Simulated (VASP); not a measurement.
**ZnSe: dielectric tensor with r2SCAN**

ZnSe:

```xyz
2
Lattice="0.0000 2.8891 2.8891 2.8891 0.0000 2.8891 2.8891 2.8891 0.0000" Properties=species:S:1:pos:R:3 pbc="T T T"
Zn    0.0000    0.0000    0.0000
Se    1.4445    1.4445    1.4445
```

This cell differs from its parent crystal: strain +2.0%.

* Program: VASP 6.6.1
* Task: dielectric tensor
* Functional: r2SCAN
* Potentials or basis: VASP PAW PBE potentials, release 64 (Zn, Se)
* Cutoff: 520 eV
* k mesh: 6 × 6 × 6
* Occupations: gaussian, width 0.01 eV
* Spin: no spin polarisation
* Dipole correction: no
* Further INCAR settings: ALGO = Normal; EDIFF = 1e-08

```yaml
Band_gap_on_the_k_mesh: 1.62 eV
Electronic_dielectric_tensor_diagonal: 6.33
Born_charges_mean_of_the_diagonal: Zn +2.14; Se -2.14 e
```

Levels at points of the mesh, in eV from the valence-band top:
```csv
k point,band 6,band 7,band 8,band 9,band 10,band 11,band 12,band 13
"(0.00, 0.00, 0.00)",-6.16,0.00,0.00,0.00,1.62,6.33,6.33,6.33
"(0.50, 0.00, 0.00)",-6.02,-4.93,-0.80,-0.80,2.94,6.87,6.87,8.88
"(0.50, 0.50, 0.00)",-6.00,-4.54,-2.03,-2.03,3.46,3.86,11.06,11.65
```

Electronic dielectric tensor:
```
6.33 0.00 0.00
0.00 6.33 0.00
0.00 0.00 6.33
```

Born effective charge tensors (e):
atom 1, Zn
```
2.14 0.00 0.00
0.00 2.14 0.00
0.00 0.00 2.14
```
atom 2, Se
```
-2.14  0.00  0.00
 0.00 -2.14  0.00
 0.00  0.00 -2.14
```

Dipole moments of the cell (e·Å, modulo the quantum; the electronic one includes what the last applied field induces): ionic 8.667, 8.667, 8.667; electronic 0.014, 0.014, 0.028

Run time: 19 min on 1 thread of Intel(R) Xeon(R) 6975P-C (Granite Rapids), on a shared host, peak memory 0.33 GiB.

Caveat: the cell differs from its parent crystal (strain +2.0%).

A closer look at the VASP input:

The output of the VASP run above holds a warning:

```
One or more components of EFIELD_PEAD are too large for comfort. In
all probability, you are too near to the onset of Zener tunneling.
Possible SOLUTIONS:
) Choose a smaller electric field.
) Use a less dense grid of k-points.
```

The finite field is too strong for this gap and k mesh. Near the onset of Zener tunnelling the polarised state is no longer stable, and the response needn't be linear. A weaker field also needs a tight EDIFF, as the signal shrinks with it.

The run was repeated with this line in the INCAR, all else as before:

```
EFIELD_PEAD = 0.002 0.002 0.002
```

The warning no longer appears.

|  | first run | second run |
| --- | --- | --- |
| electronic dielectric constant, mean of the diagonal | 6.33 | 6.33 |
| largest Born charge in size, mean of the diagonal (e) | 2.14 | 2.18 |

With the change the largest Born charge rises by 0.04 e. The weaker field's signal is nearer the noise of the electronic convergence, so the difference is a guide to the uncertainty rather than a correction.

Both runs used VASP 6.6.1, the later one in a build with local bug fixes that don't change this comparison. The second took 7.0 min on one core of an Intel Xeon 6975P-C, on a shared host.

The run was started with:

```sh
cat potpaw_PBE.64/Zn/POTCAR potpaw_PBE.64/Se/POTCAR > POTCAR
mpirun -np 1 vasp_std > vasp.out
```
